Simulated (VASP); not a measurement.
# MgO (Cm) in VASP: further runs

MgO is run at these levels: LDA; tasks: single point.

Program: VASP 6.6.1. These are calculated values, not measurements. Logs are shortened: lines on timing, memory, paths and dates and some standing lists are left out, and cuts for length are marked.

**1. The cell of the first run**

It takes space group Cm (No. 8, monoclinic). The conventional cell has a = 5.096 Å, b = 2.942 Å, c = 14.638 Å, α = 90.00°, β = 100.02°, γ = 90.00°. Mg (site symmetry m) has 6 O at 2.08 Å within 2.8 Å. Within 2.8 Å of Mg (site symmetry m) lie 6 O at 2.08 Å. Within 2.8 Å of Mg (site symmetry m) lie 6 O at 2.08 Å. Within 2.8 Å of Mg (site symmetry m) lie 6 O at 2.08 Å and 1 Mg at 2.55 Å. Within 2.8 Å of Mg (site symmetry m) lie 6 O at 2.08 Å. Mg (site symmetry m) has 1 O at 1.47 Å within 2.0 Å. O (site symmetry m) has 6 Mg at 2.08 Å within 2.8 Å. Within 2.8 Å of O (site symmetry m) lie 6 Mg at 2.08 Å and 1 O at 2.55 Å.

**2. Single point, LDA**

The input, INCAR:

```
SYSTEM = MgO
ALGO = Normal
EDIFF = 1E-6
ENCUT = 750
GGA = CA
GGA_COMPAT = .False.
ISIF = 2
ISMEAR = 0
ISYM = 0
LASPH = .True.
LCHARG = .True.
LELF = .True.
LREAL = .False.
LVHAR = .True.
LWAVE = .False.
NBANDS = 60
NELM = 120
PREC = Accurate
SIGMA = 0.05
```

The input, KPOINTS:

```
k-points
0
Gamma
  9 9 2
  0 0 0
```

The input, POSCAR:

```
MgO
1.0
    2.0806186598     -2.0806186598      0.0000000000
    2.0806186598      0.0000000000     -2.0806186598
    9.3627839690      8.3224746391      7.2821653092
Mg O
6 6
Direct
    1.0000000000     -0.1875000000      0.3750000000
    0.3333333333      0.2291666667      0.2083333333
    0.6666666667      0.3958333333      0.5416666667
    1.0000000000      0.5625000000      0.8750000000
    0.3333333333     -0.0208333333      0.7083333333
    0.6666666667      0.6458333333      0.0416666667
    0.6666666667      0.5208333333      0.2916666667
    0.0000000000     -0.0625000000      0.1250000000
    0.3333333333      0.1041666667      0.4583333333
    0.6666666667      0.2708333333      0.7916666667
    1.0000000000      0.6875000000      0.6250000000
    0.3333333333     -0.1458333333      0.9583333333
```

Potentials or basis: VASP PAW LDA potentials, release 64 (Mg_sv, O).

Started as:

```console
> cat potpaw_LDA.64/Mg_sv/POTCAR potpaw_LDA.64/O/POTCAR > POTCAR
> mpirun -np 1 vasp_std > vasp.out
```

OUTCAR:

```text
SYSTEM = MgO
   EDIFF = 1E-6
   ENCUT = 750
   GGA = CA
   ISIF = 2
   ISMEAR = 0
   ISYM = 0
   LASPH = .True.
   LREAL = .False.
   NELM = 120
   PREC = Accurate

 ion  position               nearest neighbor table
   1  0.000  0.812  0.375-   7 2.08   7 2.08   9 2.08   9 2.08   7 2.08   9 2.08
   2  0.333  0.229  0.208-   8 2.08   8 2.08   8 2.08   7 2.08   7 2.08   7 2.08
   3  0.667  0.396  0.542-  11 2.08  11 2.08  11 2.08   9 2.08   9 2.08   9 2.08
   4  0.000  0.562  0.875-  10 2.08  10 2.08  12 2.08  12 2.08  10 2.08  12 2.08
   5  0.333  0.979  0.708-  11 2.08  11 2.08  11 2.08  10 2.08  10 2.08  10 2.08
   6  0.667  0.646  0.042-  12 1.47   8 2.08   8 2.08   8 2.08
   7  0.667  0.521  0.292-   1 2.08   1 2.08   1 2.08   2 2.08   2 2.08   2 2.08
   8  0.000  0.938  0.125-   6 2.08   2 2.08   6 2.08   2 2.08   6 2.08   2 2.08
   9  0.333  0.104  0.458-   1 2.08   1 2.08   1 2.08   3 2.08   3 2.08   3 2.08
  10  0.667  0.271  0.792-   4 2.08   4 2.08   4 2.08   5 2.08   5 2.08   5 2.08
  11  0.000  0.688  0.625-   3 2.08   3 2.08   5 2.08   5 2.08   3 2.08   5 2.08
  12  0.333  0.854  0.958-   6 1.47   4 2.08   4 2.08   4 2.08

IMPORTANT INFORMATION: All symmetrisations will be switched off!
NOSYMM: (Re-)initialisation of all symmetry stuff for point group C_1.

----------------------------------------------------------------------------------------

                                     Primitive cell

  volume of cell :     108.0833

  direct lattice vectors                    reciprocal lattice vectors
     2.080618660 -2.080618660  0.000000000     0.160208759 -0.320417518  0.160208759
     2.080618660  0.000000000 -2.080618660     0.140182664  0.140182664 -0.340443613
     9.362783969  8.322474639  7.282165309     0.040052190  0.040052190  0.040052190

  length of vectors
     2.942439127  2.942439127 14.489832275     0.392429712  0.393959658  0.069372428

  position of ions in fractional coordinates (direct lattice)
     1.000000000  0.812500000  0.375000000
     0.333333333  0.229166667  0.208333333
     0.666666667  0.395833333  0.541666667
     1.000000000  0.562500000  0.875000000
     0.333333333  0.979166667  0.708333333
     0.666666667  0.645833333  0.041666667
     0.666666667  0.520833333  0.291666667
     1.000000000  0.937500000  0.125000000
     0.333333333  0.104166667  0.458333333
     0.666666667  0.270833333  0.791666667
     1.000000000  0.687500000  0.625000000
     0.333333333  0.854166667  0.958333333

  ion indices of the primitive-cell ions
   primitive index   ion index
                 1           1
                 2           2
                 3           3
                 4           4
                 5           5
[... 115 lines left out ...]
   EFERMI =   0.00;   METHOD = LEGACY
   ISMEAR =     0;   SIGMA  =   0.05  broadening in eV -4-tet -1-fermi 0-gaus
   EFERMI_NEDOS =   21; number of points for ismear=-14 and -15
   IALGO  =     38    algorithm
   IMIX   =      4    mixing-type and parameters
     AMIX     =   0.40;   BMIX     =  1.00
     AMIX_MAG =   1.60;   BMIX_MAG =  1.00
  volume/ion in A,a.u.               =       9.01        60.78
  Fermi-wavevector in a.u.,A,eV,Ry     =   1.573665  2.973796 33.693769  2.476422
  Thomas-Fermi vector in A             =   2.674915
   LORBIT       =      0    0 simple, 1 ext, 2 COOP (PROOUT), +10 PAW based schemes
   GGA     = CA    functional components
   LHFCALC =     F    Hartree Fock is set to
   AEXX    =    0.0000 exact exchange contribution
   IVDW    =     0    specifies the selected vdW correction
   LEPSILON=     F    determine dielectric tensor
   LRPA    =     F    only Hartree local field effects (RPA)
 non-spin polarized calculation
 Gauss-broadening in eV      SIGMA  =   0.05
  energy-cutoff  :      750.00
  volume of cell :      108.08
 maximum number of plane-waves:      5112
   NGX = 13   NGY = 13   NGZ = 65

 number of electron      95.9999994 magnetization

 Free energy of the ion-electron system (eV)
  ---------------------------------------------------
  ext. energy  EPLUGINS =         0.00000000
  ---------------------------------------------------
  free energy    TOTEN  =       -75.92306560 eV

  energy without entropy =      -75.92306560  energy(sigma->0) =      -75.92306560

 E-fermi :   3.2618     XC(G=0): -12.0899

 val. band max:        2.9793599283   @ k =   0.0000   0.0000   0.0000
 cond. band min:       7.4243315712   @ k =   0.0000   0.0000   0.0000
 fundamental gap:      4.4449716429
 Fermi energy:         3.2617754041

 k-point     1 :       0.0000    0.0000    0.0000
  band No.  band energies     occupation
      1     -68.6033      2.00000
      2     -68.4544      2.00000
      3     -68.3239      2.00000
      4     -68.2270      2.00000
      5     -68.1932      2.00000
      6     -68.1651      2.00000
[... 1501 lines left out ...]
     59      15.1320      0.00000
     60      15.5693      0.00000

 [... further k-points ...]

------------------------ aborting loop because EDIFF is reached ----------------------------------------

  FORCE on cell =-STRESS in cart. coord.  units (eV):
  Direction    XX          YY          ZZ          XY          YZ          ZX
  --------------------------------------------------------------------------------------
  -------------------------------------------------------------------------------------
  Total       12.1062292      1.5601599     12.1049055      1.3876693      1.3897652     12.6791530
  in kB      179.4571479     23.1270892    179.4375252     20.5701691     20.6012366    187.9499054
  external PRESSURE =     127.3405874 kB  Pullay stress =       0.0000000 kB

 VOLUME and BASIS-vectors are now :
 -----------------------------------------------------------------------------
  energy-cutoff  :      750.00
  volume of cell :      108.08
      direct lattice vectors                 reciprocal lattice vectors
     2.080618660 -2.080618660  0.000000000     0.160208759 -0.320417518  0.160208759
     2.080618660  0.000000000 -2.080618660     0.140182664  0.140182664 -0.340443613
     9.362783969  8.322474639  7.282165309     0.040052190  0.040052190  0.040052190

 POSITION                                       TOTAL-FORCE (eV/Angst)
 -----------------------------------------------------------------------------------
      5.20155      3.12093      1.04031         0.060448      0.060795      0.060458
      3.12093      1.04031      1.04031         0.107387      0.110095      0.106894
      7.28217      3.12093      3.12093         0.062135      0.062128      0.062639
      9.36278      7.28217      5.20155        -0.194323     -0.544914     -0.194316
      9.36278      5.20155      3.12093         0.061269      0.062176      0.060746
      3.12093     -1.04031     -1.04031        12.097777      0.330522     12.098220
      5.20155      1.04031      1.04031        -0.064224     -0.053559     -0.064285
      3.12093      1.04031     -1.04031         0.040307      0.506648      0.040322
      5.20155      3.12093      3.12093        -0.062241     -0.061714     -0.062163
      9.36278      5.20155      5.20155        -0.067247     -0.036616     -0.067307
      7.28217      5.20155      3.12093        -0.062401     -0.061356     -0.062392
     11.44340      7.28217      5.20155       -11.978886     -0.374206    -11.978816
 -----------------------------------------------------------------------------------
    total drift:                               -0.000375     -0.000046     -0.000443

  FREE ENERGIE OF THE ION-ELECTRON SYSTEM (eV)
  ---------------------------------------------------
  free  energy   TOTEN  =       -75.9230655957 eV

  energy  without entropy=      -75.9230655957  energy(sigma->0) =      -75.92306560
```

OSZICAR:

```text
N       E                     dE             d eps       ncg     rms          rms(c)
DAV:   1     0.151518639118E+04    0.15152E+04   -0.75256E+04  9856   0.249E+03
DAV:   2     0.586405440776E+02   -0.14565E+04   -0.14053E+04 10628   0.741E+02
DAV:   3    -0.669232363001E+02   -0.12556E+03   -0.12476E+03 12660   0.192E+02
DAV:   4    -0.855387947372E+02   -0.18616E+02   -0.18452E+02 15284   0.563E+01
DAV:   5    -0.868744523258E+02   -0.13357E+01   -0.13352E+01 12176   0.122E+01    0.215E+01
DAV:   6    -0.761492953360E+02    0.10725E+02   -0.35191E+01 11652   0.255E+01    0.724E+00
DAV:   7    -0.760982997506E+02    0.50996E-01   -0.30361E+00 12776   0.640E+00    0.397E+00
DAV:   8    -0.759467228864E+02    0.15158E+00   -0.36596E-01 12692   0.346E+00    0.989E-01
DAV:   9    -0.759224717887E+02    0.24251E-01   -0.58812E-02 12688   0.130E+00    0.166E-01
DAV:  10    -0.759230703434E+02   -0.59855E-03   -0.76052E-03 12616   0.411E-01    0.118E-01
DAV:  11    -0.759230954852E+02   -0.25142E-04   -0.45664E-04 13688   0.219E-01    0.501E-02
DAV:  12    -0.759230749182E+02    0.20567E-04   -0.22725E-04 11688   0.877E-02    0.251E-02
DAV:  13    -0.759230697396E+02    0.51785E-05   -0.23950E-05 12640   0.308E-02    0.136E-02
DAV:  14    -0.759230657076E+02    0.40321E-05   -0.56431E-06 11848   0.333E-02    0.281E-03
DAV:  15    -0.759230655957E+02    0.11185E-06   -0.55178E-06 11248   0.182E-02
   1 F= -.75923066E+02 E0= -.75923066E+02  d E =-.243006E-17
```

It took 9.8 min on 1 thread of Intel Xeon 6975P-C (Granite Rapids), shared host; peak memory 0.68 GiB.

What came out:

```
Free energy            : -75.9231 eV
Pressure               : 12.7 GPa
Largest force          : 17.112 eV/Å
Band gap on the k mesh : 4.44 eV
```

Forces on the atoms (eV/Å):
```
Mg    0.060   0.061   0.060
Mg    0.107   0.110   0.107
Mg    0.062   0.062   0.063
Mg   -0.194  -0.545  -0.194
Mg    0.061   0.062   0.061
Mg   12.098   0.331  12.098
O    -0.064  -0.054  -0.064
O     0.040   0.507   0.040
O    -0.062  -0.062  -0.062
O    -0.067  -0.037  -0.067
O    -0.062  -0.061  -0.062
O   -11.979  -0.374 -11.979
```

Caveat: the cell stands under pressure; an odd mesh through Γ misses points on the zone boundary, where band edges can lie; forces of over 1 eV/Å act on the atoms, so gaps and moduli don't describe the material at rest.

**3. Single point, LDA**

INCAR: that of step 2 with these lines changed.

```diff
@@ -3,3 +3,3 @@
 EDIFF = 1E-6
-ENCUT = 750
+ENCUT = 600
 GGA = CA
```

KPOINTS is that of step 2.

POSCAR is that of step 2.

Potentials or basis: VASP PAW LDA potentials, release 64 (Mg_sv, O).

Started as:

```console
> cat potpaw_LDA.64/Mg_sv/POTCAR potpaw_LDA.64/O/POTCAR > POTCAR
> mpirun -np 1 vasp_std > vasp.out
```

OUTCAR:

```text
SYSTEM = MgO
   EDIFF = 1E-6
   ENCUT = 600
   GGA = CA
   ISIF = 2
   ISMEAR = 0
   ISYM = 0
   LASPH = .True.
   LREAL = .False.
   NELM = 120
   PREC = Accurate

 ion  position               nearest neighbor table
   1  0.000  0.812  0.375-   7 2.08   7 2.08   9 2.08   9 2.08   7 2.08   9 2.08
   2  0.333  0.229  0.208-   8 2.08   8 2.08   8 2.08   7 2.08   7 2.08   7 2.08
   3  0.667  0.396  0.542-  11 2.08  11 2.08  11 2.08   9 2.08   9 2.08   9 2.08
   4  0.000  0.562  0.875-  10 2.08  10 2.08  12 2.08  12 2.08  10 2.08  12 2.08
   5  0.333  0.979  0.708-  11 2.08  11 2.08  11 2.08  10 2.08  10 2.08  10 2.08
   6  0.667  0.646  0.042-  12 1.47   8 2.08   8 2.08   8 2.08
   7  0.667  0.521  0.292-   1 2.08   1 2.08   1 2.08   2 2.08   2 2.08   2 2.08
   8  0.000  0.938  0.125-   6 2.08   2 2.08   6 2.08   2 2.08   6 2.08   2 2.08
   9  0.333  0.104  0.458-   1 2.08   1 2.08   1 2.08   3 2.08   3 2.08   3 2.08
  10  0.667  0.271  0.792-   4 2.08   4 2.08   4 2.08   5 2.08   5 2.08   5 2.08
  11  0.000  0.688  0.625-   3 2.08   3 2.08   5 2.08   5 2.08   3 2.08   5 2.08
  12  0.333  0.854  0.958-   6 1.47   4 2.08   4 2.08   4 2.08

IMPORTANT INFORMATION: All symmetrisations will be switched off!
NOSYMM: (Re-)initialisation of all symmetry stuff for point group C_1.

----------------------------------------------------------------------------------------

                                     Primitive cell

  volume of cell :     108.0833

  direct lattice vectors                    reciprocal lattice vectors
     2.080618660 -2.080618660  0.000000000     0.160208759 -0.320417518  0.160208759
     2.080618660  0.000000000 -2.080618660     0.140182664  0.140182664 -0.340443613
     9.362783969  8.322474639  7.282165309     0.040052190  0.040052190  0.040052190

  length of vectors
     2.942439127  2.942439127 14.489832275     0.392429712  0.393959658  0.069372428

  position of ions in fractional coordinates (direct lattice)
     1.000000000  0.812500000  0.375000000
     0.333333333  0.229166667  0.208333333
     0.666666667  0.395833333  0.541666667
     1.000000000  0.562500000  0.875000000
     0.333333333  0.979166667  0.708333333
[... 151 lines left out ...]
 maximum number of plane-waves:      3635
   NGX = 11   NGY = 11   NGZ = 57

 number of electron      95.9999959 magnetization

 Free energy of the ion-electron system (eV)
  ---------------------------------------------------
  ext. energy  EPLUGINS =         0.00000000
  ---------------------------------------------------
  free energy    TOTEN  =       -75.97894095 eV

  energy without entropy =      -75.97894095  energy(sigma->0) =      -75.97894095

 E-fermi :   3.2630     XC(G=0): -12.0905

 val. band max:        2.9863614894   @ k =   0.0000   0.0000   0.0000
 cond. band min:       7.4375665755   @ k =   0.0000   0.0000   0.0000
 fundamental gap:      4.4512050861
 Fermi energy:         3.2629849342

 k-point     1 :       0.0000    0.0000    0.0000
  band No.  band energies     occupation
      1     -68.5984      2.00000
      2     -68.4489      2.00000
      3     -68.3178      2.00000
      4     -68.2220      2.00000
      5     -68.1865      2.00000
      6     -68.1582      2.00000
[... 1501 lines left out ...]
     59      15.1396      0.00000
     60      15.4669      0.00000

 [... further k-points ...]

------------------------ aborting loop because EDIFF is reached ----------------------------------------

  FORCE on cell =-STRESS in cart. coord.  units (eV):
  Direction    XX          YY          ZZ          XY          YZ          ZX
  --------------------------------------------------------------------------------------
  -------------------------------------------------------------------------------------
  Total       12.3366083      1.7681661     12.3306751      1.3881366      1.3853799     12.7010734
  in kB      182.8721812     26.2104776    182.7842301     20.5770957     20.5362317    188.2748438
  external PRESSURE =     130.6222963 kB  Pullay stress =       0.0000000 kB

 VOLUME and BASIS-vectors are now :
 -----------------------------------------------------------------------------
  energy-cutoff  :      600.00
  volume of cell :      108.08
      direct lattice vectors                 reciprocal lattice vectors
     2.080618660 -2.080618660  0.000000000     0.160208759 -0.320417518  0.160208759
     2.080618660  0.000000000 -2.080618660     0.140182664  0.140182664 -0.340443613
     9.362783969  8.322474639  7.282165309     0.040052190  0.040052190  0.040052190

 POSITION                                       TOTAL-FORCE (eV/Angst)
 -----------------------------------------------------------------------------------
      5.20155      3.12093      1.04031         0.060695      0.061029      0.060684
      3.12093      1.04031      1.04031         0.107875      0.110697      0.107881
      7.28217      3.12093      3.12093         0.062111      0.062098      0.062111
      9.36278      7.28217      5.20155        -0.195290     -0.545977     -0.195283
      9.36278      5.20155      3.12093         0.061790      0.062694      0.061775
      3.12093     -1.04031     -1.04031        12.119218      0.326879     12.119171
      5.20155      1.04031      1.04031        -0.064445     -0.053698     -0.064441
      3.12093      1.04031     -1.04031         0.040388      0.506217      0.040397
      5.20155      3.12093      3.12093        -0.062448     -0.062004     -0.062436
      9.36278      5.20155      5.20155        -0.067571     -0.036649     -0.067572
      7.28217      5.20155      3.12093        -0.062614     -0.061572     -0.062610
     11.44340      7.28217      5.20155       -11.999709     -0.369716    -11.999678
 -----------------------------------------------------------------------------------
    total drift:                               -0.000406     -0.000014     -0.000467

  FREE ENERGIE OF THE ION-ELECTRON SYSTEM (eV)
  ---------------------------------------------------
  free  energy   TOTEN  =       -75.9789409506 eV

  energy  without entropy=      -75.9789409506  energy(sigma->0) =      -75.97894095
```

stdout:

```text
POSCAR found type information on POSCAR MgO
 POSCAR found :  2 types and      12 ions
 scaLAPACK will be used
 LDA part: xc-table for (Slater(with rela. corr.)+CA(PZ))
 , standard interpolation
 -----------------------------------------------------------------------------
|                                                                             |
|           W    W    AA    RRRRR   N    N  II  N    N   GGGG   !!!           |
|           W    W   A  A   R    R  NN   N  II  NN   N  G    G  !!!           |
|           W    W  A    A  R    R  N N  N  II  N N  N  G       !!!           |
|           W WW W  AAAAAA  RRRRR   N  N N  II  N  N N  G  GGG   !            |
|           WW  WW  A    A  R   R   N   NN  II  N   NN  G    G                |
|           W    W  A    A  R    R  N    N  II  N    N   GGGG   !!!           |
|                                                                             |
|     Your reciprocal lattice and k-lattice belong to different lattice       |
|     classes:                                                                |
|                                                                             |
|        The reciprocal lattice is body-centered orthorhombic,                |
|        whereas your k-lattice is base-centered monoclinic.                  |
|                                                                             |
|     Results are often still useful ...                                      |
|                                                                             |
 -----------------------------------------------------------------------------

 POSCAR, INCAR and KPOINTS ok, starting setup
 FFT: planning ... GRIDC
 FFT: planning ... GRID_SOFT
 FFT: planning ... GRID
 WAVECAR not read
 entering main loop
```

Run time: 11 min. Hardware: 1 thread of Intel Xeon Platinum 8259CL at 2.50GHz (Skylake/Cascade Lake), shared host; peak memory 0.51 GiB.

Results:

- Free energy: -75.9789 eV
- Pressure: 13.1 GPa
- Largest force: 17.142 eV/Å
- Band gap on the k mesh: 4.45 eV

Forces in eV/Å, atoms in the order of the input:
```
Mg    0.061   0.061   0.061
Mg    0.108   0.111   0.108
Mg    0.062   0.062   0.062
Mg   -0.195  -0.546  -0.195
Mg    0.062   0.063   0.062
Mg   12.119   0.327  12.119
O    -0.064  -0.054  -0.064
O     0.040   0.506   0.040
O    -0.062  -0.062  -0.062
O    -0.068  -0.037  -0.068
O    -0.063  -0.062  -0.063
O   -12.000  -0.370 -12.000
```

Levels at points of the mesh, in eV from the valence-band top:
```
           k point  band 44  band 45  band 46  band 47  band 48  band 49  band 50  band 51  band 52  band 53
(0.00, 0.00, 0.00)    -0.29    -0.24    -0.08    -0.04     0.00     4.45     5.78     6.35     7.50     7.73
(0.00, 0.00, 0.50)    -0.37    -0.28    -0.24    -0.04    -0.03     4.60     5.41     6.77     7.22     7.79
```

Caveat: the cutoff is under 1.25 times the usual one of these potentials, so pressure, stress and relaxed cells hold a basis-set (Pulay) error; the cell stands under pressure; an odd mesh through Γ misses points on the zone boundary, where band edges can lie; forces of over 1 eV/Å act on the atoms, so gaps and moduli don't describe the material at rest.

A closer look at the VASP input:

A setting needs another look in one of the VASP runs behind these results (MgO, LDA, 9×9×2 mesh, Mg_sv). ENCUT = 600 eV leaves little margin over the default cutoff (ENMAX) of the Mg_sv potential. An incomplete basis shows most in the stress, where it acts as a false pressure (Pulay stress), and so also in a relaxed cell. The usual choice for stresses is about 1.3 times the largest ENMAX.

So the calculation was run again with this line in the INCAR, and nothing else changed:

```
ENCUT = 650
```

|  | first run | second run |
| --- | --- | --- |
| pressure (GPa) | 13.06 | 12.66 |
| gap on the k mesh (eV) | 4.45 | 4.45 |
| largest force on an atom (eV/Å) | 17.142 | 17.135 |

With the change the pressure falls by 0.40 GPa. As far as this setting goes, the second run's values are the better ones. The other settings and the input cell are as before, and weren't tested.

Both runs used VASP 6.6.1, the later one in a build with local bug fixes that don't change this comparison. The second took 8.6 min on one core of an Intel Xeon Platinum 8259CL, on a shared host.
